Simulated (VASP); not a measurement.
# CsHf (Fm-3m) in VASP: a series of runs

The runs below take CsHf through single point, relaxation of cell and atoms, with PBE.

Everything below comes from runs of VASP 6.6.1. Logs are shortened: lines on timing, memory, paths and dates and some standing lists are left out, and cuts for length are marked.

## (1) The cell of the first run

Symmetry: Fm-3m, No. 225, cubic system. Conventional cell: a = 7.063 Å, b = 7.063 Å, c = 7.063 Å, α = 90.00°, β = 90.00°, γ = 90.00°. Within 4.6 Å of Cs (site symmetry m-3m) lie 6 Hf at 3.53 Å. Within 4.6 Å of Hf (site symmetry m-3m) lie 6 Cs at 3.53 Å.

## (2) Single point, PBE

Input file INCAR:

```
ALGO     = Fast           # electronic algorithm
EDIFF    = 1E-6           # SCF threshold, eV
ENCUT    = 520            # plane-wave cutoff, eV
GGA      = PE             # functional
ISIF     = 2              # what is computed and relaxed
ISMEAR   = 0              # smearing method
LASPH    = True           # aspherical terms in the spheres
LCHARG   = False          # write CHGCAR
LREAL    = False          # projectors in reciprocal space
LWAVE    = False          # write WAVECAR
NBANDS   = 16             # bands
NELM     = 100            # most SCF steps
PREC     = Accurate       # precision mode
SIGMA    = 0.1            # smearing width, eV
```

Input file KPOINTS:

```
k-points
0
Gamma
  14 14 14
```

Input file POSCAR:

```
CsHf
1.0
    0.0000000000      3.5316241397      3.5316241397
    3.5316241397      0.0000000000      3.5316241397
    3.5316241397      3.5316241397      0.0000000000
Cs Hf
1 1
Direct
    0.0000000000      0.0000000000      0.0000000000
    0.5000000000      0.5000000000      0.5000000000
```

Potentials or basis: VASP PAW PBE potentials, release 64 (Cs_sv, Hf_pv).

Launch:

```sh
cat potpaw_PBE.64/Cs_sv/POTCAR potpaw_PBE.64/Hf_pv/POTCAR > POTCAR
mpirun -np 1 vasp_std > vasp.out
```

OUTCAR:

```text
EDIFF = 1E-6
   ENCUT = 520
   GGA = PE
   ISIF = 2
   ISMEAR = 0
   LASPH = True
   LREAL = False
   NELM = 100
   PREC = Accurate

 ion  position               nearest neighbor table
   1  0.000  0.000  0.000-
   2  0.500  0.500  0.500-

  LATTYP: Found a face centered cubic cell.
 ALAT       =     7.0632482794

  Lattice vectors:

 A1 = (   0.0000000000,   3.5316241397,   3.5316241397)
 A2 = (   3.5316241397,   0.0000000000,   3.5316241397)
 A3 = (   3.5316241397,   3.5316241397,   0.0000000000)

Analysis of symmetry for initial positions (statically):
=====================================================================
 Subroutine PRICEL returns:
 Original cell was already a primitive cell.

 Routine SETGRP: Setting up the symmetry group for a
 face centered cubic supercell.

 Subroutine GETGRP returns: Found 48 space group operations
 (whereof 48 operations were pure point group operations)
 out of a pool of 48 trial point group operations.

The static configuration has the point symmetry O_h .

Analysis of symmetry for dynamics (positions and initial velocities):
=====================================================================
 Subroutine PRICEL returns:
 Original cell was already a primitive cell.

 Routine SETGRP: Setting up the symmetry group for a
 face centered cubic supercell.

 Subroutine GETGRP returns: Found 48 space group operations
 (whereof 48 operations were pure point group operations)
 out of a pool of 48 trial point group operations.

The dynamic configuration has the point symmetry O_h .

 Subroutine INISYM returns: Found 48 space group operations
 (whereof 48 operations are pure point group operations),
 and found     1 'primitive' translations

----------------------------------------------------------------------------------------

                                     Primitive cell

  volume of cell :      88.0954

  direct lattice vectors                    reciprocal lattice vectors
     0.000000000  3.531624140  3.531624140    -0.141577920  0.141577920  0.141577920
     3.531624140  0.000000000  3.531624140     0.141577920 -0.141577920  0.141577920
     3.531624140  3.531624140  0.000000000     0.141577920  0.141577920 -0.141577920

  length of vectors
     4.994470756  4.994470756  4.994470756     0.245220151  0.245220151  0.245220151
[... 79 lines left out ...]
   ENCUT  =  520.0 eV  38.22 Ry    6.18 a.u.   9.29  9.29  9.29*2*pi/ulx,y,z
   NELM   =    100;   NELMIN=  2; NELMDL= -5     # of ELM steps
   EDIFF  = 0.1E-05   stopping-criterion for ELM
   LREAL  =      F    real-space projection
   EDIFFG = 0.1E-04   stopping-criterion for IOM
   NSW    =      0    number of steps for IOM
   IBRION =     -1    ionic relax: 0-MD 1-quasi-New 2-CG
   NFREE  =      0    steps in history (QN), initial steepest desc. (CG)
   ISIF   =      2    stress and relaxation
   ISYM   =      2    0-nonsym 1-usesym 2-fastsym
   POTIM  = 0.5000    time-step for ionic-motion
   TEBEG  =    0.0;   TEEND  =   0.0 temperature during run
   PSTRESS=    0.0 pullay stress
   NELECT =      19.0000    total number of electrons
   NUPDOWN=      -1.0000    fix difference up-down
   EMIN   =  10.00;   EMAX   =-10.00  energy-range for DOS
   EFERMI =   0.00;   METHOD = LEGACY
   ISMEAR =     0;   SIGMA  =   0.10  broadening in eV -4-tet -1-fermi 0-gaus
   EFERMI_NEDOS =   21; number of points for ismear=-14 and -15
   IALGO  =     68    algorithm
   IMIX   =      4    mixing-type and parameters
     AMIX     =   0.40;   BMIX     =  1.00
     AMIX_MAG =   1.60;   BMIX_MAG =  1.00
  volume/ion in A,a.u.               =      44.05       297.25
  Fermi-wavevector in a.u.,A,eV,Ry     =   0.981767  1.855270 13.114187  0.963866
  Thomas-Fermi vector in A             =   2.112798
   LORBIT       =      0    0 simple, 1 ext, 2 COOP (PROOUT), +10 PAW based schemes
   GGA     = PE    functional components
   LHFCALC =     F    Hartree Fock is set to
   AEXX    =    0.0000 exact exchange contribution
   IVDW    =     0    specifies the selected vdW correction
   LEPSILON=     F    determine dielectric tensor
   LRPA    =     F    only Hartree local field effects (RPA)
 non-spin polarized calculation
 RMM-DIIS sequential band-by-band and
 Gauss-broadening in eV      SIGMA  =   0.10
  energy-cutoff  :      520.00
  volume of cell :       88.10
 maximum number of plane-waves:      2421
 NGX is ok and might be reduce to    40
   NGX = 19   NGY = 19   NGZ = 19

 number of electron      18.9999999 magnetization

 Free energy of the ion-electron system (eV)
  ---------------------------------------------------
  ext. energy  EPLUGINS =         0.00000000
  ---------------------------------------------------
  free energy    TOTEN  =        -5.75788277 eV

  energy without entropy =       -5.73351370  energy(sigma->0) =       -5.74569823

 E-fermi :   2.2434     XC(G=0):  -8.4785

 val. band max:        2.2426266240   @ k =  -0.2143   0.3571   0.1429
 cond. band min:       2.2465885088   @ k =   0.1429   0.1429   0.0000
 fundamental gap:      0.0039618848
 Fermi energy:         2.2433985765

 k-point     1 :       0.0000    0.0000    0.0000
  band No.  band energies     occupation
      1     -30.1820      2.00000
      2     -30.1820      2.00000
      3     -30.1820      2.00000
      4     -20.0385      2.00000
      5      -6.8473      2.00000
      6      -6.8473      2.00000
[... 433 lines left out ...]
      3     -30.1824      2.00000
      4     -20.0178      2.00000
      5      -7.1645      2.00000
      6      -6.9324      2.00000
[... 8 lines left out ...]
     15       5.9369      0.00000
     16       6.0252      0.00000

 [... further k-points ...]

------------------------ aborting loop because EDIFF is reached ----------------------------------------

  FORCE on cell =-STRESS in cart. coord.  units (eV):
  Direction    XX          YY          ZZ          XY          YZ          ZX
  --------------------------------------------------------------------------------------
  -------------------------------------------------------------------------------------
  Total       -0.0108902     -0.0108902     -0.0108902     -0.0000000     -0.0000000      0.0000000
  in kB       -0.1980582     -0.1980582     -0.1980582     -0.0000000     -0.0000000      0.0000000
  external PRESSURE =      -0.1980582 kB  Pullay stress =       0.0000000 kB

 VOLUME and BASIS-vectors are now :
 -----------------------------------------------------------------------------
  energy-cutoff  :      520.00
  volume of cell :       88.10
      direct lattice vectors                 reciprocal lattice vectors
     0.000000000  3.531624140  3.531624140    -0.141577920  0.141577920  0.141577920
     3.531624140  0.000000000  3.531624140     0.141577920 -0.141577920  0.141577920
     3.531624140  3.531624140  0.000000000     0.141577920  0.141577920 -0.141577920

 POSITION                                       TOTAL-FORCE (eV/Angst)
 -----------------------------------------------------------------------------------
      0.00000      0.00000      0.00000        -0.000000      0.000000      0.000000
      3.53162      3.53162      3.53162         0.000000     -0.000000     -0.000000
 -----------------------------------------------------------------------------------
    total drift:                                0.000000     -0.000000      0.000000

  FREE ENERGIE OF THE ION-ELECTRON SYSTEM (eV)
  ---------------------------------------------------
  free  energy   TOTEN  =        -5.7578827700 eV

  energy  without entropy=       -5.7335136991  energy(sigma->0) =       -5.74569823
```

OSZICAR:

```text
N       E                     dE             d eps       ncg     rms          rms(c)
DAV:   1     0.760244995787E+02    0.76024E+02   -0.90771E+03  3344   0.995E+02
DAV:   2    -0.521833725768E+00   -0.76546E+02   -0.74216E+02  4872   0.198E+02
DAV:   3    -0.651358711270E+01   -0.59918E+01   -0.59456E+01  4344   0.397E+01
[... 12 lines left out ...]
RMM:  16    -0.575821582745E+01    0.26433E-03   -0.28018E-04  5032   0.601E-02    0.302E-01
RMM:  17    -0.575816427073E+01    0.51557E-04   -0.24058E-05  4398   0.276E-02    0.269E-01
RMM:  18    -0.575789543167E+01    0.26884E-03   -0.57486E-04  5641   0.855E-02    0.772E-02
RMM:  19    -0.575788328669E+01    0.12145E-04   -0.66725E-05  5107   0.308E-02    0.191E-02
RMM:  20    -0.575788277004E+01    0.51665E-06   -0.76390E-06  4121   0.143E-02
   1 F= -.57578828E+01 E0= -.57456982E+01  d E =-.243691E-01
```

Run time: 1.8 min. Hardware: 1 thread of Intel Xeon 6975P-C (Granite Rapids), shared host; peak memory 0.34 GiB.

What came out:

| Property | Result |
| --- | --- |
| Free energy | -5.7579 eV |
| Pressure | 0.0 GPa |

Levels at points of the mesh, in eV from the Fermi level:
```csv
k point,band 6,band 7,band 8,band 9,band 10,band 11,band 12,band 13
"(0.00, 0.00, 0.00)",-9.09,-9.09,-3.61,-0.44,-0.44,-0.44,-0.37,-0.37
"(0.50, 0.00, 0.00)",-9.22,-9.22,-0.85,-0.46,0.47,0.52,0.52,1.10
"(0.50, 0.50, 0.00)",-9.24,-9.24,-2.14,-1.30,0.09,0.22,0.98,0.98
```

Caveat: spin-orbit coupling is left out, which moves the levels of the heavy elements.

## (3) Relaxation of cell and atoms, PBE

This run uses another cell than the first one, of 43.05 Å³/atom, 0.977 times its volume.

Input file INCAR:

```
  ALGO = Fast
  EDIFF = 1E-6
  EDIFFG = -0.01
  ENCUT = 600
  GGA = PE
  IBRION = 2
  ISIF = 3
  ISMEAR = 0
  LASPH = T
  LCHARG = F
  LREAL = F
  LWAVE = F
  NELM = 100
  NSW = 100
  PREC = Accurate
  SIGMA = 0.1
```

KPOINTS is that of step 2.

Input file POSCAR:

```
CsHf
1.0
    0.0000000000      3.5047380779      3.5047380779
    3.5047380779      0.0000000000      3.5047380779
    3.5047380779      3.5047380779      0.0000000000
Cs Hf
1 1
Direct
    0.0000000000      0.0000000000      0.0000000000
    0.5000000000      0.5000000000      0.5000000000
```

Potentials or basis: VASP PAW PBE potentials, release 64 (Cs_sv, Hf_pv).

Launch:

```sh
cat potpaw_PBE.64/Cs_sv/POTCAR potpaw_PBE.64/Hf_pv/POTCAR > POTCAR
mpirun -np 1 vasp_std > vasp.out
```

OUTCAR:

```text
EDIFF = 1E-6
   EDIFFG = -0.01
   ENCUT = 600
   GGA = PE
   IBRION = 2
   ISIF = 3
   ISMEAR = 0
   LASPH = T
   LREAL = F
   NELM = 100
   NSW = 100
   PREC = Accurate

 ion  position               nearest neighbor table
   1  0.000  0.000  0.000-   2 3.50   2 3.50   2 3.50   2 3.50   2 3.50   2 3.50
   2  0.500  0.500  0.500-   1 3.50   1 3.50   1 3.50   1 3.50   1 3.50   1 3.50

  LATTYP: Found a face centered cubic cell.
 ALAT       =     7.0094761558

  Lattice vectors:

 A1 = (   0.0000000000,   3.5047380779,   3.5047380779)
 A2 = (   3.5047380779,   0.0000000000,   3.5047380779)
 A3 = (   3.5047380779,   3.5047380779,   0.0000000000)

Analysis of symmetry for initial positions (statically):
[... 33 lines left out ...]
                                     Primitive cell

  volume of cell :      86.0987

[... 304 lines left out ...]
      4     -20.0273      2.00000
      5      -6.8353      2.00000
      6      -6.8353      2.00000
      7      -6.8353      2.00000
      8      -1.3580      2.00000
      9       1.8166      2.00000
     10       1.8166      2.00000
     11       1.8166      2.00000
     12       1.8796      2.00000
     13       1.8796      2.00000
[... 354 lines left out ...]
  band No.  band energies     occupation
      1     -30.1710      2.00000
      2     -30.1696      2.00000
      3     -30.1695      2.00000
      4     -20.0064      2.00000
      5      -7.1549      2.00000
      6      -6.9211      2.00000
      7      -6.9115      2.00000
      8      -0.3191      2.00000
      9       1.5660      2.00000
     10       2.1939      1.60585
     11       2.4104      0.02708
     12       2.4619      0.00330
     13       2.7409      0.00000

 [... further k-points ...]

------------------------ aborting loop because EDIFF is reached ----------------------------------------

  FORCE on cell =-STRESS in cart. coord.  units (eV):
  Direction    XX          YY          ZZ          XY          YZ          ZX
  --------------------------------------------------------------------------------------
  -------------------------------------------------------------------------------------
  Total        0.0042159      0.0042159      0.0042159      0.0000000      0.0000000     -0.0000000
  in kB        0.0768632      0.0768632      0.0768632      0.0000000      0.0000000     -0.0000000
  external PRESSURE =       0.0768632 kB  Pullay stress =       0.0000000 kB
[... 17 lines left out ...]
  FREE ENERGIE OF THE ION-ELECTRON SYSTEM (eV)
  ---------------------------------------------------
  free  energy   TOTEN  =        -5.7577077106 eV

  energy  without entropy=       -5.7334816115  energy(sigma->0) =       -5.74559466

 reached required accuracy - stopping structural energy minimisation
```

Run time: 5.3 min. Hardware: 1 thread of Intel Xeon 6975P-C (Granite Rapids), shared host; peak memory 0.38 GiB.

What came out:

- Free energy: -5.7577 eV
- Relaxed volume: 43.94 Å³/atom
- Relaxed cell: a = 4.990 Å, b = 4.990 Å, c = 4.990 Å, α = 60.00°, β = 60.00°, γ = 60.00°
- Space group after relaxing (to 0.05 Å): Fm-3m (No. 225)
- Energy gained by relaxing: 0.6 meV/atom
- Ionic steps: 5
- Pressure after relaxing: 0.0 GPa

Step by step:
```tsv
step	energy change (eV)	largest force (eV/Å)	pressure (GPa)	volume (Å³)
1	0.0000	0.0000	0.24	86.10
2	-0.0008	0.0000	0.10	86.89
3	-0.0011	0.0000	0.04	87.52
4	-0.0009	0.0000	-0.10	88.78
5	-0.0011	0.0000	0.01	87.88
```

Final structure:
```
Cs Hf
1.0
     0.00000    3.52873    3.52873
     3.52873    0.00000    3.52873
     3.52873    3.52873    0.00000
Cs Hf
1 1
Direct
  0.00000 0.00000 0.00000
  0.50000 0.50000 0.50000
```

Caveat: the bands computed are all filled at some k points, so no gap is given; spin-orbit coupling is left out, which moves the levels of the heavy elements.

Checking the settings:

The output of one of the VASP runs behind these results (CsHf, PBE, 14×14×14 mesh) holds a warning:

```
Your highest band is occupied at some k-points! Unless you are
performing a calculation for an insulator or semiconductor, without
unoccupied bands, you have included TOO FEW BANDS!! Please increase
the parameter NBANDS in file INCAR to ensure that the highest band
is unoccupied at all k-points. It is always recommended to include
a few unoccupied bands to accelerate the convergence of
molecular-dynamics runs (even for insulators or semiconductors),
since the presence of unoccupied bands improves wavefunction
prediction and helps to suppress 'band-crossings'.
```

With 13 bands the highest one wasn't always empty. A run without an empty band can't tell whether further states should be occupied, and if they should, its results are off.

The run was repeated with this line in the INCAR, and nothing else changed:

```
NBANDS = 19
```

The warning no longer appears.

|  | first run | second run |
| --- | --- | --- |
| energy per atom, σ → 0 (eV) | -2.8728 | -2.8728 |
| relaxed volume per atom (Å³) | 43.94 | 44.01 |
| relaxed length of the first cell vector (Å) | 4.990 | 4.993 |

Here the values hardly move, which could only be known by checking.

Both runs used VASP 6.6.1, the later one in a build with local bug fixes. The second took 281 s on one core of an Intel Xeon 6975P-C, on a shared host.
